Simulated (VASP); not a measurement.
Wanted: the native input for a VASP 6.6.1 run.

* Task: single point
* Functional: LDA
* Potentials or basis: VASP PAW LDA potentials, release 64 (Mg_sv, O)
* Cutoff: 600 eV
* k mesh: 10 × 10 × 10
* Occupations: fermi-dirac, width 0.02 eV
* Spin: no spin polarisation
* Dipole correction: no
* Further INCAR settings: ALGO = Normal; EDIFF = 1e-06; NBANDS = 15

The structure of MgO lies in POSCAR:

```
MgO
1.0
    0.0000000000      2.0796199009      2.0796199009
    2.0796199009      0.0000000000      2.0796199009
    2.0796199009      2.0796199009      0.0000000000
Mg O
1 1
Direct
    0.0000000000      0.0000000000      0.0000000000
    0.5000000000      0.5000000000      0.5000000000
```

The input as run:

INCAR

```
SYSTEM = MgO
PREC = Accurate ; ENCUT = 600
EDIFF = 1E-6 ; ISMEAR = -1
SIGMA = 0.02 ; LREAL = .FALSE.
LASPH = .TRUE. ; NELM = 120
ALGO = Normal ; ISIF = 2
LWAVE = .FALSE. ; LCHARG = .TRUE.
LELF = .TRUE. ; LVHAR = .TRUE.
NBANDS = 15 ; GGA_COMPAT = .FALSE.
```

KPOINTS

```
Automatic mesh
0
G
  10 10 10
  0 0 0
```

Potentials or basis: VASP PAW LDA potentials, release 64 (Mg_sv, O).

Launch:

```console
$ cat potpaw_LDA.64/Mg_sv/POTCAR potpaw_LDA.64/O/POTCAR > POTCAR
$ mpirun -np 1 vasp_std > vasp.out
```

It gave:

- Pressure: 0.4 GPa
- Band gap on the k mesh: 5.06 eV, direct

Caveat: the cutoff is under 1.25 times the usual one of these potentials, so pressure, stress and relaxed cells hold a basis-set (Pulay) error.

Run time: 15 s on 1 thread of AMD EPYC 7R13 Processor (Zen 3), with other jobs on the host, peak memory 0.1 GiB.

Refining the calculation:

A setting needs another look in the VASP run above. ENCUT = 600 eV leaves little margin over the default cutoff (ENMAX) of the Mg_sv potential. An incomplete basis shows most in the stress, where it acts as a false pressure (Pulay stress), and so also in a relaxed cell. The usual choice for stresses is about 1.3 times the largest ENMAX.

The run was repeated with this line in the INCAR, and nothing else changed:

```
ENCUT = 650
```

|  | first run | second run |
| --- | --- | --- |
| pressure (GPa) | 0.38 | 0.00 |
| gap on the k mesh (eV) | 5.06 | 5.06 |

With the change the pressure falls by 0.38 GPa. As far as this setting goes, the second run's values are the better ones. The other settings and the input cell are as before, and weren't tested.

Both runs used VASP 6.6.1, the later one in a build with local bug fixes that don't change this comparison. The second took 6 s on one core of an Intel Xeon 6975P-C, on a shared host.
